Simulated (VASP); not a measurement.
## Tb: a series over U

Wanted: how far the results for Tb hang on the Hubbard correction. The start is a cell from a database of measured crystal structures.

Method: r2SCAN, spin-polarised from a ferromagnetic start; plane waves and PAW (Tb), in the first sound run; inputs show where later runs differ, in VASP 6.6.1.

## Step 1: The starting structure

It takes space group P6_3/mmc (No. 194, hexagonal). The conventional cell has a = 3.601 Å, b = 3.601 Å, c = 5.694 Å, α = 90.00°, β = 90.00°, γ = 120.00°. Nearest to Tb lie 12 Tb at 3.53 to 3.60 Å.

As a file:

```cif
data_structure
_symmetry_space_group_name_H-M 'P 1'
_symmetry_Int_Tables_number 1
_cell_length_a 3.6010
_cell_length_b 3.6010
_cell_length_c 5.6936
_cell_angle_alpha 90.000
_cell_angle_beta 90.000
_cell_angle_gamma 120.000
_cell_volume 63.94
loop_
_atom_site_label
_atom_site_type_symbol
_atom_site_fract_x
_atom_site_fract_y
_atom_site_fract_z
_atom_site_occupancy
Tb1 Tb 0.66667 0.33333 0.75000 1
Tb2 Tb 0.33333 0.66667 0.25000 1
```

## Step 2: Series over U, start order fm, U 0

U penalises partly filled orbitals; repeating the run over U shows how far moments and gap depend on it.

Contents of INCAR:

```
SYSTEM = Tb
PREC = Accurate
ENCUT = 410
EDIFF = 1E-06
NELM = 150
ISMEAR = 0
SIGMA = 0.05
LREAL = .FALSE.
ALGO = Normal
METAGGA = R2SCAN
LASPH = .TRUE.
NBANDS = 30
ISPIN = 2
MAGMOM = 6 6
LMAXMIX = 6
AMIX = 0.2
BMIX = 1E-04
AMIX_MAG = 0.8
BMIX_MAG = 1E-04
LORBIT = 11
LWAVE = .FALSE.
LCHARG = .FALSE.
NEDOS = 1200
```

Contents of POSCAR:

```
Tb
1.0
    3.6010000000      0.0000000000      0.0000000000
   -1.8005000000      3.1185574790      0.0000000000
    0.0000000000      0.0000000000      5.6936000000
Tb
2
Direct
    0.6666666667      0.3333333333      0.7500000000
    0.3333333333      0.6666666667      0.2500000000
```

Contents of KPOINTS:

```
Automatic mesh
0
Gamma
6 6 3
0 0 0
```

PAW data sets: Tb (PBE family, release 64).

Command:

```
> mpirun -np 1 vasp_std
```

What it wrote:

```text
[banner, memory and clock lines left out]
running    1 mpi-ranks, on    1 nodes
 distrk:  each k-point on    1 cores,    1 groups
 distr:  one band on    1 cores,    1 groups

 POSCAR found type information on POSCAR Tb
 POSCAR found :  1 types and       2 ions
|                                                                             |
|               ----> ADVICE to this user running VASP <----                  |
|                                                                             |
|     You enforced a specific xc type in the INCAR file but a different       |
|     [... a line on the potential file left out ...]
|     I HOPE YOU KNOW WHAT YOU ARE DOING!                                     |
|                                                                             |

 LDA part: xc-table for (None), standard interpolation
 POSCAR, INCAR and KPOINTS ok, starting setup
 FFT: planning ... GRIDC
 FFT: planning ... GRID_SOFT
 FFT: planning ... GRID
 WAVECAR not read
 entering main loop
       N       E                     dE             d eps       ncg     rms          rms(c)
DAV:   1     0.194556689841E+03    0.19456E+03   -0.11931E+04  2286   0.481E+03
DAV:   2    -0.353217884159E+02   -0.22988E+03   -0.20618E+03  2250   0.423E+02
DAV:   3    -0.798430629683E+02   -0.44521E+02   -0.43020E+02  2622   0.161E+02
[... 7 lines left out ...]
DAV:  11    -0.775764048994E+02   -0.35353E+00   -0.66196E-01  2900   0.108E+01    0.179E+01
DAV:  12    -0.776520242011E+02   -0.75619E-01   -0.19392E-01  3208   0.498E+00    0.189E+01
DAV:  13    -0.776321737390E+02    0.19850E-01   -0.69652E-02  3176   0.224E+00    0.178E+01
DAV:  14    -0.776223859562E+02    0.97878E-02   -0.26228E-02  2800   0.245E+00    0.137E+01
DAV:  15    -0.775587848308E+02    0.63601E-01   -0.16007E-01  2642   0.749E+00    0.771E+00
DAV:  16    -0.775406909635E+02    0.18094E-01   -0.26925E-01  2780   0.808E+00    0.102E+01
DAV:  17    -0.775540815143E+02   -0.13391E-01   -0.58225E-02  3226   0.217E+00    0.160E+01
DAV:  18    -0.775401095260E+02    0.13972E-01   -0.11815E-02  2832   0.137E+00    0.161E+01
DAV:  19    -0.775476425425E+02   -0.75330E-02   -0.51137E-03  2686   0.110E+00    0.140E+01
DAV:  20    -0.775524852005E+02   -0.48427E-02   -0.13352E-02  2832   0.193E+00    0.124E+01
DAV:  21    -0.775572874324E+02   -0.48022E-02   -0.33553E-02  2698   0.311E+00    0.622E+00
DAV:  22    -0.775600607691E+02   -0.27733E-02   -0.18844E-02  3176   0.116E+00    0.366E+00
DAV:  23    -0.775550762086E+02    0.49846E-02   -0.36712E-02  2432   0.374E+00    0.216E+00
DAV:  24    -0.775564492877E+02   -0.13731E-02   -0.38018E-03  2798   0.873E-01    0.165E+00
DAV:  25    -0.775574790322E+02   -0.10297E-02   -0.90124E-04  2842   0.533E-01    0.140E+00
DAV:  26    -0.775574797604E+02   -0.72818E-06   -0.46333E-03  2618   0.132E+00    0.192E+00
DAV:  27    -0.775572828433E+02    0.19692E-03   -0.74728E-04  3088   0.226E-01    0.217E+00
DAV:  28    -0.775583529720E+02   -0.10701E-02   -0.67126E-04  2664   0.360E-01    0.123E+00
DAV:  29    -0.775580575827E+02    0.29539E-03   -0.11548E-03  2832   0.325E-01    0.517E-01
DAV:  30    -0.775584889365E+02   -0.43135E-03   -0.17197E-04  3136   0.116E-01    0.551E-01
DAV:  31    -0.775585895730E+02   -0.10064E-03   -0.26697E-05  2792   0.676E-02    0.677E-01
DAV:  32    -0.775585297767E+02    0.59796E-04   -0.86193E-05  2528   0.157E-01    0.814E-01
DAV:  33    -0.775585150808E+02    0.14696E-04   -0.56852E-04  2490   0.411E-01    0.623E-01
DAV:  34    -0.775586869901E+02   -0.17191E-03   -0.20854E-04  3194   0.161E-01    0.323E-01
DAV:  35    -0.775587324489E+02   -0.45459E-04   -0.48423E-05  3152   0.528E-02    0.308E-01
DAV:  36    -0.775587291700E+02    0.32789E-05   -0.85084E-06  2342   0.399E-02    0.247E-01
DAV:  37    -0.775587220584E+02    0.71117E-05   -0.20936E-05  2572   0.710E-02    0.231E-01
DAV:  38    -0.775587197804E+02    0.22780E-05   -0.36507E-06  1922   0.266E-02    0.278E-01
DAV:  39    -0.775587240466E+02   -0.42662E-05   -0.27102E-06  1730   0.216E-02    0.292E-01
DAV:  40    -0.775587240585E+02   -0.11934E-07   -0.10002E-05  2242   0.555E-02    0.154E-01
DAV:  41    -0.775587209188E+02    0.31397E-05   -0.27010E-06  1446   0.232E-02    0.923E-02
DAV:  42    -0.775587211986E+02   -0.27983E-06   -0.19447E-06  1472   0.247E-02
   1 F= -.77558721E+02 E0= -.77554766E+02  d E =-.791060E-02  mag=    13.5613
```

Elapsed: 5.2 min, on 1 MPI rank of Intel Xeon Platinum 8259CL at 2.50GHz (Skylake/Cascade Lake), shared host; peak memory 0.21 GiB.

Lines that name or quote the potential files are left out of all logs, and their timing lines are given in words.

OUTCAR, selected parts (step 2):

```text
ion  position               nearest neighbor table
   1  0.667  0.333  0.750-   2 3.53   2 3.53   2 3.53   2 3.53   2 3.53   2 3.53
   2  0.333  0.667  0.250-   1 3.53   1 3.53   1 3.53   1 3.53   1 3.53   1 3.53

  LATTYP: Found a hexagonal cell.
 ALAT       =     3.6010000000
 C/A-ratio  =     1.5811163566

 Subroutine GETGRP returns: Found 24 space group operations
 (whereof 12 operations were pure point group operations)

The static configuration has the point symmetry D_3d.
 The point group associated with its full space group is D_6h.

 Found     14 irreducible k-points:

   k-points           NKPTS =     14   k-points in BZ     NKDIM =     14   number of bands    NBANDS=     30

   dimension x,y,z NGX =    24 NGY =   24 NGZ =   40
   dimension x,y,z NGXF=    48 NGYF=   48 NGZF=   80

   ENCUT  =  410.0 eV  30.13 Ry    5.49 a.u.   5.95  5.95  9.40*2*pi/ulx,y,z

   NELECT =      38.0000    total number of electrons

 k-points in reciprocal lattice and weights: Automatic mesh
   0.00000000  0.00000000  0.00000000       0.009
   0.16666667 -0.00000000  0.00000000       0.056
   0.33333333  0.00000000  0.00000000       0.056
   0.50000000 -0.00000000  0.00000000       0.028
   0.16666667  0.16666667  0.00000000       0.056
   0.33333333  0.16666667  0.00000000       0.111
   0.33333333  0.33333333  0.00000000       0.019
   0.00000000  0.00000000  0.33333333       0.019
   0.16666667 -0.00000000  0.33333333       0.111
[...]
0.33333333  0.16666667  0.33333333       0.222
   0.33333333  0.33333333  0.33333333       0.037

 average (electrostatic) potential at core
       1 -49.2971       2 -49.2971

 E-fermi :   2.9335

 spin component 1
 k-point     1 :       0.0000    0.0000    0.0000
  band No.  band energies     occupation
    ...
     20      -1.7702      1.00000
     21      -1.7502      1.00000
     22      -0.4090      1.00000
     23      -0.4024      1.00000
     24       0.0742      1.00000
     25       3.5845      0.00000
     26       4.6250      0.00000
     27       4.6883      0.00000
     28       4.6884      0.00000
     29       5.3867      0.00000
    ...

 k-point     2 :       0.1667   -0.0000    0.0000
  band No.  band energies     occupation
    ...
     20      -1.7417      1.00000
     21      -1.7042      1.00000
     22      -0.4400      1.00000
     23      -0.4381      1.00000
     24       0.6454      1.00000
     25       2.9392      0.43611
     26       3.6372      0.00000
     27       4.7637      0.00000
     28       4.9254      0.00000
     29       5.0901      0.00000
    ...

 k-point     3 :       0.3333    0.0000    0.0000
  band No.  band energies     occupation
    ...
     22      -0.4957      1.00000
     23      -0.4925      1.00000
     24       1.2758      1.00000
     25       1.9249      1.00000
     26       2.7981      0.99994
     27       4.1493      0.00000
     28       4.3547      0.00000
     29       4.5492      0.00000
     30       6.8306      0.00000

 k-point     4 :       0.5000   -0.0000    0.0000
  band No.  band energies     occupation
    ...
     22      -0.5148      1.00000
     23       0.3599      1.00000
     24       1.1269      1.00000
     25       1.5001      1.00000
     26       2.6050      1.00000
     27       3.8630      0.00000
     28       4.0633      0.00000
     29       5.0575      0.00000
     30       8.7659      0.00000

 k-point     5 :       0.1667    0.1667    0.0000
  band No.  band energies     occupation
    ...
     22      -0.4868      1.00000
     23      -0.4725      1.00000
     24       1.3966      1.00000
     25       2.2336      1.00000
     26       2.8204      0.99932
     27       4.0072      0.00000
     28       4.4423      0.00000
     29       4.7266      0.00000
     30       5.9414      0.00000

 k-point     6 :       0.3333    0.1667    0.0000
  band No.  band energies     occupation
    ...
     22      -0.5268      1.00000
     23       0.5016      1.00000
     24       1.5534      1.00000
     25       1.6817      1.00000
     26       2.4866      1.00000
     27       3.6213      0.00000
     28       3.9968      0.00000
     29       5.0642      0.00000
     30       7.2283      0.00000

  Total        0.0509711      0.0509711      0.8926801      0.0000000      0.0000000     -0.0000000
  in kB        1.2772354      1.2772354     22.3687950      0.0000000      0.0000000     -0.0000000
  external PRESSURE =       8.3077553 kB  Pullay stress =       0.0000000 kB

  energy-cutoff  :      410.00
  volume of cell :       63.94
      direct lattice vectors                 reciprocal lattice vectors
     3.601000000  0.000000000  0.000000000     0.277700639  0.160330539  0.000000000
    -1.800500000  3.118557479  0.000000000     0.000000000  0.320661077  0.000000000
     0.000000000  0.000000000  5.693600000     0.000000000  0.000000000  0.175635802

 POSITION                                       TOTAL-FORCE (eV/Angst)
 -----------------------------------------------------------------------------------
      1.80050      1.03952      4.27020        -0.000000      0.000000      0.000000
     -0.00000      2.07904      1.42340         0.000000     -0.000000      0.000000
 -----------------------------------------------------------------------------------
    total drift:                               -0.000000      0.000000     -0.000000

  FREE ENERGIE OF THE ION-ELECTRON SYSTEM (eV)
  ---------------------------------------------------
  free  energy   TOTEN  =       -77.5587211986 eV

  energy  without entropy=      -77.5508105940  energy(sigma->0) =      -77.55476590

 total charge
# of ion       s       p       d       f       tot
--------------------------------------------------
    1        2.082   5.604   0.556   7.993  16.235
    2        2.082   5.604   0.556   7.993  16.235
--------------------------------------------------
tot          4.164  11.208   1.111  15.986  32.470

 magnetization (x)
# of ion       s       p       d       f       tot
--------------------------------------------------
    1        0.005  -0.040   0.253   5.846   6.064
    2        0.005  -0.040   0.253   5.846   6.064
--------------------------------------------------
tot          0.010  -0.079   0.506  11.692  12.128

[... 6 further parts left out ...]
```

The magnetic state follows from one typed start and may not be the lowest. The k-mesh is coarse for a metal. Without U or exact exchange the f electrons of Tb come out too delocalised, which can shrink the cell and pin f bands at the Fermi level. SCAN-type functionals tend to overstate the moments of itinerant magnets. The PAW data sets were made with PBE, which is usual practice but a small mismatch for other functionals.

This step gave:

| Item | Value |
| --- | --- |
| electronic cycles | 42 |
| electrons | 38 |
| free energy (TOTEN) | -77.5587 eV |
| energy at zero smearing | -77.5548 eV |
| Fermi energy | 2.933 eV |
| moment of the cell, from the last line of the log | 13.56 μB |
| labelled metallic, from the levels on this mesh | yes |

Spin moment in the PAW sphere by atom:

```
atom  spin moment in the PAW sphere (μB)
 Tb1                                6.06
 Tb2                                6.06
```

Energy at zero smearing: -77.55477 eV.

## Step 3: Series over U, start order AFM, U 0

This step: r2SCAN, spin-polarised from an antiferromagnetic start; plane waves and PAW (Tb) (VASP 6.6.1).

INCAR: that of step 2 with these lines changed.

```diff
@@ -13,3 +13,3 @@
 ISPIN = 2
-MAGMOM = 6 6
+MAGMOM = 6 -6
 LMAXMIX = 6
```

POSCAR is that of step 2.

KPOINTS is that of step 2.

Command:

```
> mpirun -np 1 vasp_std
```

What it wrote:

```text
[banner, memory and clock lines left out]
running    1 mpi-ranks, on    1 nodes
[...]
[... a notice as in an earlier step ...]

 LDA part: xc-table for (None), standard interpolation
 POSCAR, INCAR and KPOINTS ok, starting setup
[...]
entering main loop
       N       E                     dE             d eps       ncg     rms          rms(c)
DAV:   1     0.187950066526E+03    0.18795E+03   -0.11842E+04  2320   0.469E+03
DAV:   2    -0.358237890615E+02   -0.22377E+03   -0.20698E+03  2084   0.433E+02
DAV:   3    -0.801935046551E+02   -0.44370E+02   -0.42815E+02  2542   0.162E+02
DAV:   4    -0.886753006311E+02   -0.84818E+01   -0.84032E+01  3354   0.586E+01
[...]
DAV:   8    -0.793516423608E+02   -0.39656E+01   -0.24447E+01  2816   0.482E+01    0.101E+02
DAV:   9    -0.842644258657E+02   -0.49128E+01   -0.19283E+01  2984   0.454E+01    0.190E+02
DAV:  10    -0.766930745761E+02    0.75714E+01   -0.58731E+01  2390   0.515E+01    0.202E+02
[... 130 further cycles ...]
DAV: 141    -0.775442694475E+02   -0.43737E-03   -0.12582E-02  2296   0.998E-01    0.499E+00
DAV: 142    -0.775500649009E+02   -0.57955E-02   -0.39286E-03  2356   0.438E-01    0.478E+00
DAV: 143    -0.775647735315E+02   -0.14709E-01   -0.21912E-02  2044   0.986E-01    0.417E+00
DAV: 144    -0.775494552413E+02    0.15318E-01   -0.74168E-03  2588   0.728E-01    0.368E+00
[...]
DAV: 148    -0.775716283718E+02   -0.23846E-01   -0.14019E-02  2216   0.838E-01    0.265E+00
DAV: 149    -0.775766004210E+02   -0.49720E-02   -0.68887E-03  2716   0.568E-01    0.285E+00
DAV: 150    -0.775744178620E+02    0.21826E-02   -0.12339E-03  2728   0.310E-01
|                                                                             |
|           W    W    AA    RRRRR   N    N  II  N    N   GGGG   !!!           |
|           W    W   A  A   R    R  NN   N  II  NN   N  G    G  !!!           |
|           W    W  A    A  R    R  N N  N  II  N N  N  G       !!!           |
|           W WW W  AAAAAA  RRRRR   N  N N  II  N  N N  G  GGG   !            |
|           WW  WW  A    A  R   R   N   NN  II  N   NN  G    G                |
|           W    W  A    A  R    R  N    N  II  N    N   GGGG   !!!           |
|                                                                             |
|     The electronic self-consistency was not achieved in the given           |
|     number of steps (NELM). The forces and other quantities evaluated       |
|     might not be reliable so examine the results carefully. If you find     |
|     spurious results, we suggest increasing NELM, if you were close to      |
|     convergence or switching to a different ALGO or adjusting the           |
|     density mixing parameters otherwise.                                    |
|                                                                             |

   1 F= -.77574418E+02 E0= -.77566229E+02  d E =-.163768E-01  mag=     0.0000
```

It took 18 min on 1 MPI rank; peak memory 0.21 GiB.

Parts of OUTCAR (step 3):

```text
 spin component 1
 k-point     1 :       0.0000    0.0000    0.0000
  band No.  band energies     occupation
    ...
     14      -2.2939      1.00000
     15      -2.2478      1.00000
     16      -0.9344      1.00000
     17       1.2452      1.00000
     18       2.3891      1.00000
     19       3.0302      0.00000
     20       3.0473      0.00000
     21       3.2510      0.00000
     22       3.2602      0.00000
     23       4.3258      0.00000
    ...

 k-point     2 :       0.1667   -0.0000    0.0000
  band No.  band energies     occupation
    ...
     14      -2.2962      1.00000
     15      -1.5845      1.00000
     16      -0.9240      1.00000
     17       1.8256      1.00000
     18       2.4010      1.00000
     19       2.9720      0.00006
     20       3.0309      0.00000
     21       3.1842      0.00000
     22       3.2751      0.00000
     23       3.6475      0.00000
    ...

  Total       10.2160135     10.2160135     17.2303767      0.0000000      0.0000000      0.0000000
  in kB      255.9930726    255.9930726    431.7591284      0.0000000      0.0000000      0.0000000
  external PRESSURE =     314.5817579 kB  Pullay stress =       0.0000000 kB

 POSITION                                       TOTAL-FORCE (eV/Angst)
 -----------------------------------------------------------------------------------
      1.80050      1.03952      4.27020         0.000000      0.000000      0.000000
     -0.00000      2.07904      1.42340        -0.000000      0.000000      0.000000
 -----------------------------------------------------------------------------------
    total drift:                               -0.000000      0.000000     -0.000000

  FREE ENERGIE OF THE ION-ELECTRON SYSTEM (eV)
  ---------------------------------------------------
  free  energy   TOTEN  =       -77.5744178620 eV

  energy  without entropy=      -77.5580410406  energy(sigma->0) =      -77.56622945

 magnetization (x)
# of ion       s       p       d       f       tot
--------------------------------------------------
    1        0.003  -0.053   0.217   5.763   5.929
    2       -0.003   0.053  -0.217  -5.763  -5.929
--------------------------------------------------
tot          0.000   0.000   0.000   0.000   0.000

[... 9 parts as in an earlier step ...]

[... 11 further parts left out ...]
[key lines of the parts left out:]
E-fermi :   2.8354
```

The electronic loop did not meet EDIFF within NELM cycles, so this run is left out of the comparison.

## Mending the failed run

The single point in step 3 didn't reach self-consistency in the 150 steps that NELM allowed. Late in its longest cycle it stood at:

```text
DAV: 148    -0.775716283718E+02   -0.23846E-01   -0.14019E-02  2216   0.838E-01    0.265E+00
DAV: 149    -0.775766004210E+02   -0.49720E-02   -0.68887E-03  2716   0.568E-01    0.285E+00
DAV: 150    -0.775744178620E+02    0.21826E-02   -0.12339E-03  2728   0.310E-01
```

VASP says so:

```text
 -----------------------------------------------------------------------------
|                                                                             |
|           W    W    AA    RRRRR   N    N  II  N    N   GGGG   !!!           |
|           W    W   A  A   R    R  NN   N  II  NN   N  G    G  !!!           |
|           W    W  A    A  R    R  N N  N  II  N N  N  G       !!!           |
|           W WW W  AAAAAA  RRRRR   N  N N  II  N  N N  G  GGG   !            |
|           WW  WW  A    A  R   R   N   NN  II  N   NN  G    G                |
|           W    W  A    A  R    R  N    N  II  N    N   GGGG   !!!           |
|                                                                             |
|     The electronic self-consistency was not achieved in the given           |
|     number of steps (NELM). The forces and other quantities evaluated       |
|     might not be reliable so examine the results carefully. If you find     |
|     spurious results, we suggest increasing NELM, if you were close to      |
|     convergence or switching to a different ALGO or adjusting the           |
|     density mixing parameters otherwise.                                    |
|                                                                             |
 -----------------------------------------------------------------------------
```

The new tries, beside the failed run:

| run | outcome | wall time |
| --- | --- | --- |
| first run | not converged after 150 cycles | 18 min |
| the same settings | not converged after 150 cycles | 7 min |
| more electronic steps | not converged after 400 cycles | 19 min |
| gentler mixing of the density and more electronic steps | converged after 358 cycles | 16 min |

The first run was on 1 MPI rank of Intel Xeon Platinum 8259CL at 2.50GHz (Skylake/Cascade Lake), shared host. The new runs used another build of VASP 6.6.1, on 4 MPI ranks of AMD EPYC (Zen 4) in a virtual machine, shared host. The input that worked differs from the first in these lines:

```diff
-NELM = 150
+NELM = 400
-AMIX = 0.2
+AMIX = 0.1
-BMIX = 1E-04
+BMIX = 1
-AMIX_MAG = 0.8
+AMIX_MAG = 0.4
-BMIX_MAG = 1E-04
+BMIX_MAG = 1
+KPAR = 4
+AMIN = 0.01
```

KPAR shares the k points among the ranks. Started by `mpirun -np 4 vasp_std`, it ends with:

```text
DAV: 356    -0.776115758332E+02   -0.30057E-04   -0.13981E-05  2332   0.434E-02    0.482E-01
DAV: 357    -0.776115428155E+02    0.33018E-04   -0.26019E-06  1650   0.259E-02    0.485E-01
DAV: 358    -0.776115430383E+02   -0.22278E-06   -0.36285E-07  1044   0.972E-03
   1 F= -.77611543E+02 E0= -.77604764E+02  d E =-.135584E-01  mag=     0.0000
```

Among its results: energy -77.6048 eV; no gap; pressure -1.09 GPa. It met EDIFF with the density's residual, rms(c), still at 0.049, so the density is only roughly settled. The atoms that started with a large moment end with +5.90 and -5.90 μB. A cycle that is hard to converge can have several self-consistent states close together, and this doesn't show that it found the lowest.

(Continued in part 2 of 3.)

[Lines on the potential files, build, host, timing and source positions are cut from VASP's logs without a mark.]

[Logs are printed without paths, hosts, clocks, repeated set-up lines and the standing remarks that a program may print on its own settings, such as how far it seeks lower states.]

[Hosts, paths, dates, database ids (printed as entryN), source tags and the programs' standing remarks are cut or masked in the printed files.]

[In band tables of VASP the shares of atoms and orbitals are scaled to a sum of 1 inside the atoms' spheres.]

[Runs that stopped without an error message from VASP are left out.]
